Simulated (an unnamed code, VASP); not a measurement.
## Cross-check of HfO2 between VASP and the unnamed code

Aim: how closely do two programs agree when they are given the same cell, functional and k mesh? The cell is taken from a series of runs on this material, whose earlier steps may have relaxed, scaled, displaced or heated it; both programs get it as it stands.

Calculated with the unnamed code; plane waves, with VASP 6.6.1 beside it; PBE.

## (1) Starting point

The cell holds 3 atoms: 1 Hf and 2 O. Cell: a = 3.350 Å, b = 3.277 Å, c = 28.308 Å, α = 90.0°, β = 90.0°, γ = 120.7°. Vacuum lies along c.

## (2) the unnamed code: zone-centre phonons, PBE, pair 1

The unnamed code runs on its PAW soft_1 files.

Second derivatives magnify differences that forces hide, and they need a tight electronic threshold.

Contents of input.yaml:

```yaml
crystal:
  lattice:
    - [3.3499547768, 0.0, 0.0]
    - [-1.6749773884, 2.816646542, 0.0]
    - [0.0, 0.0, 28.308]
  atoms:
    - { symbol: Hf, position: [0.0, 0.0, 0.3532570298] }
    - { symbol: O, position: [0.3344442167, 0.6688884334, 0.3867396751] }
    - { symbol: O, position: [0.6655557833, 0.3311115666, 0.3197743845] }
  periodic: [true, true, false]
kpoints:
  mp_grid: { grid: [9, 9, 1] }
hamiltonian:
  xc: pbe
  pseudopotentials: { kind: paw, paw: { folder: soft_1 } }
scf:
  occupations: { method: fixed }
output:
  eigenvalues: true
phonons:
  method: dfpt
```

Command:

```console
$ dft run input.yaml --threads 4 --pin off --max-ram 16384MiB --backend cpu --events-out ev --progress --plain --runs-dir out
```

Numbers of over 12 decimals in the logs are rounded to 6 here.

Output:

```text
Warning: crystal.symmetry: narrowed to the stabiliser of the run's FFT grids — unitary ops 4 → 2. A phonons.method: dfpt run fills in the rows of the dynamical matrix that it does not solve by its symmetry operations, which is exact only for operations that map its FFT grids onto themselves: filled in by any other, the frequencies could depend on the order in which like atoms are typed, or, by more than the grids' own error, on where the crystal sits among the grids' points. Excluded: 2 operations. The run can therefore solve more perturbations, solve them on more k-points, or both, and cost more. [rest of the remark cut]
Engine: dft, aarch64-unknown-linux-gnu
Pseudopotentials: kind: paw
Pseudopotential: Hf, paw, valence charge 26, recommended cutoff 420 eV (normal), soft_1/Hf.paw
Pseudopotential: O, paw, valence charge 6, recommended cutoff 420 eV (normal), soft_1/O.paw
Functional definition: PBE
  parameter kappa = 0.804
  parameter beta = 0.066725
  exchange = pbe_x(kappa = kappa, mu = beta*pi^2/3)
  correlation = pbe_c(beta = beta)
Crystal: 3 atoms, lattice volume = 267.104 Å³
Basis set: ecut = 420 eV, 5319 PW (Γ), exchange–correlation on 48×48×384 points (8 copies of the dense FFT grid, shifted against one another)
Bands: 23, of which v1, the nominal top of the filled ones, is band 19 counted from 1 (18 counted from 0)
Symmetry: 4 space group operations
k-points: 25 of 81 (irreducible under 2 space group operations, time reversal used)
Non-local potential: Hf, projectors of the file, l = 0: 3, l = 1: 2, l = 2: 2, l = 3: 3
Non-local potential: O, projectors of the file, l = 0: 2, l = 1: 2, l = 2: 1
PAW form: soft (Blöchl's): semilocal exchange-correlation on the pseudo side does not see the compensation charge
PAW one-centre angular grid: Hf, 590 points (default); XC on 64 Gauss nodes
PAW one-centre angular grid: O, 110 points (default); XC on 64 Gauss nodes
Initial density: superposition of atomic densities (neutral atoms: chi_scale 0, normalization atom)
Initial wavefunctions: pseudopotential atomic-orbital guess
Functional: x = pbe(κ = 0.804, μ = 0.219515), c = pbe(β = 0.066725)
SCF iter   1: F=—  HF=-16866.036232 eV  |F-HF|=—  |Δ(HF+E_count)|=         —  Δρ=7.28e-2  dr2=1.54e1  ethr=3.10e-3  ⟨swp⟩=6.0  Hψ=2836  notcnv=0  defer=46
preconditioner: auto → none  [insulator: Δε(μ)=7.750 eV  Ē_g=17.907 eV  n_scr=16 (ndim 8)  ℏωp=13.6 eV  f_vac=0.810  ε∞_Penn≈1.6]
SCF iter   2: F=—  HF=-16863.755547 eV  |F-HF|=—  |Δ(HF+E_count)|=    2.28e0  Δρ=6.62e-2  dr2=8.60e0  ethr=3.10e-3  ⟨swp⟩=5.0  Hψ=2061  notcnv=0  defer=37
SCF iter   3: F=—  HF=-16861.846473 eV  |F-HF|=—  |Δ(HF+E_count)|=    1.91e0  Δρ=1.11e-2  dr2=2.97e-1  ethr=3.10e-3  ⟨swp⟩=4.7  Hψ=1887  notcnv=0  defer=48
SCF iter   4: F=—  HF=-16861.819488 eV  |F-HF|=—  |Δ(HF+E_count)|=   2.70e-2  Δρ=4.46e-3  dr2=5.54e-2  ethr=7.82e-4  ⟨swp⟩=3.5  Hψ=1386  notcnv=0  defer=50
SCF iter   5: F=—  HF=-16861.804716 eV  |F-HF|=—  |Δ(HF+E_count)|=   1.48e-2  Δρ=1.51e-3  dr2=8.74e-3  ethr=1.46e-4  ⟨swp⟩=3.0  Hψ=1321  notcnv=0  defer=50
SCF iter   6: F=—  HF=-16861.802410 eV  |F-HF|=—  |Δ(HF+E_count)|=   2.31e-3  Δρ=1.88e-4  dr2=5.30e-5  ethr=2.30e-5  ⟨swp⟩=3.3  Hψ=1282  notcnv=0  defer=50
SCF iter   7: F=—  HF=-16861.802406 eV  |F-HF|=—  |Δ(HF+E_count)|=   4.55e-6  Δρ=9.73e-5  dr2=1.63e-5  ethr=1.40e-7  ⟨swp⟩=3.9  Hψ=1609  notcnv=0  defer=50
SCF iter   8: F=—  HF=-16861.802419 eV  |F-HF|=—  |Δ(HF+E_count)|=   1.28e-5  Δρ=5.25e-5  dr2=1.08e-5  ethr=4.29e-8  ⟨swp⟩=2.5  Hψ=1131  notcnv=0  defer=49
SCF iter   9: F=—  HF=-16861.802413 eV  |F-HF|=—  |Δ(HF+E_count)|=   6.03e-6  Δρ=1.38e-5  dr2=6.94e-7  ethr=2.85e-8  ⟨swp⟩=3.6  Hψ=1232  notcnv=0  defer=47
SCF iter  10: F=—  HF=-16861.802410 eV  |F-HF|=—  |Δ(HF+E_count)|=   2.57e-6  Δρ=1.40e-6  dr2=6.40e-9  ethr=1.83e-9  ⟨swp⟩=2.7  Hψ=1151  notcnv=0  defer=45
SCF iter  11: F=—  HF=-16861.802410 eV  |F-HF|=—  |Δ(HF+E_count)|=   3.62e-9  Δρ=2.76e-7  dr2=2.53e-10  ethr=1.68e-11  ⟨swp⟩=4.3  Hψ=1618  notcnv=0  defer=45
SCF iter  12: F=-16861.802410 eV  HF=-16861.802410 eV  |F-HF|=2.18e-11  |Δ(HF+E_count)|=  9.46e-11  Δρ=5.48e-8  dr2=7.13e-12  ethr=1.00e-12  ⟨swp⟩=20.6  Hψ=6209  notcnv=0
SCF 1 converged in 12 iterations: F = -16861.802410 eV  dr2 = 7.13e-12
  greatest PAW one-centre occupation: 0.999 electrons in one spin orbital (limit 2), on the Hf atom at site 0 (counted from 0), in its partial waves of l = 0
DFPT response loops at Γ: preconditioner auto → none (the input reference at scf.mixing.eps_inf says where Resta's filter doesn't serve); β = 0.50; Broyden in place of MSR1
SCF converged after 12 iterations
Free energy (F): -16861.802410 eV
Harris-Foulkes:  -16861.802410 eV  (|F-HF|=2.18e-11)
Internal energy: -16861.802410 eV  (E = F + TS)
E sigma→0 (E₀):  -16861.802410 eV
Fermi energy:    -7.688642 eV
--- Per-component energies (eV) ---
  E_band       = -815.140713
  E_kinetic    = 738.575133
  E_local      = -93941.754076  (includes V_loc(G=0)·N_el)
  E_nonlocal   = 168.408902
  E_hartree    = 46402.120092
  E_xc         = -408.309094
  E_vxc        = -435.588462  (∫ρ·V_xc dr)
  E_paw        = -8024.774677  (= ΣΔE_a)
  E_vpaw       = -149.023770  (= ΣTr[D̂ρ^β])
  E_aug_tail   = 0.001573  (compensation charges beyond the density's cutoff)
  E_ewald      = 38203.929736
  E_smearing   = -0.000000  (= −TS)
  E_closure    = 0.000000  (closes the sum)
  Σ components = -16861.802410   (vs F -16861.802410, Δ=0.00e0)
--- Band table (eV; the first three rows and the last of 25) ---
  k-point 0: bands = [... 15 lower, -10.7610, -8.2746, -7.9829, -7.8608, -2.8006, -2.6786, -2.4182, -0.5780]
  k-point 1: bands = [... 15 lower, -10.6335, -8.3576, -8.1648, -8.0925, -2.7115, -2.5158, -2.0640, -0.4562]
  k-point 2: bands = [... 15 lower, -10.4215, -9.1233, -8.5332, -7.7934, -2.7727, -1.8733, -1.6340, -0.1513]
  k-point 24: bands = [... 15 lower, -10.1726, -9.0072, -8.9510, -7.8004, -2.4269, -1.8488, -1.5488, 0.8458]
--- Phonons (Γ-DFPT): 9 representative perturbations + reference, on 25 of 81 k-points (Σ response iterations 42) ---
  ASR residual: 7.852e-5 → 0.000e0 eV/Å²; symmetrization residual: 3.941e-6 eV/Å²
  The last average, over the group as it would stand without the narrowing to the FFT grids, took up to 6.064e-7 eV/Å² of the zone centre's force constants
  ASR residual per site (eV/Å²): 4.14e-5 7.14e-5 7.85e-5
  Γ frequencies (cm⁻¹): 0.00 0.00 0.00 209.92 247.12 483.48 504.37 507.58 525.86
  non-analytic LO–TO correction: not included (Born effective charges unavailable; polar crystals: no LO–TO splitting at Γ)
```

Run time: 52 s. Hardware: 4 threads of Arm Neoverse V1, shared host; peak memory 0.96 GiB.

(Continued in part 2 of 3.)

[Lines on the potential files, build, host, timing and source positions are cut from VASP's logs without a mark.]

[Logs are printed without paths, hosts, clocks, repeated set-up lines and the standing remarks that a program may print on its own settings, such as how far it seeks lower states.]

[Hosts, paths, dates, database ids (printed as entryN), source tags and the programs' standing remarks are cut or masked in the printed files.]

[VASP runs that did not converge can be left out without a line of their own.]
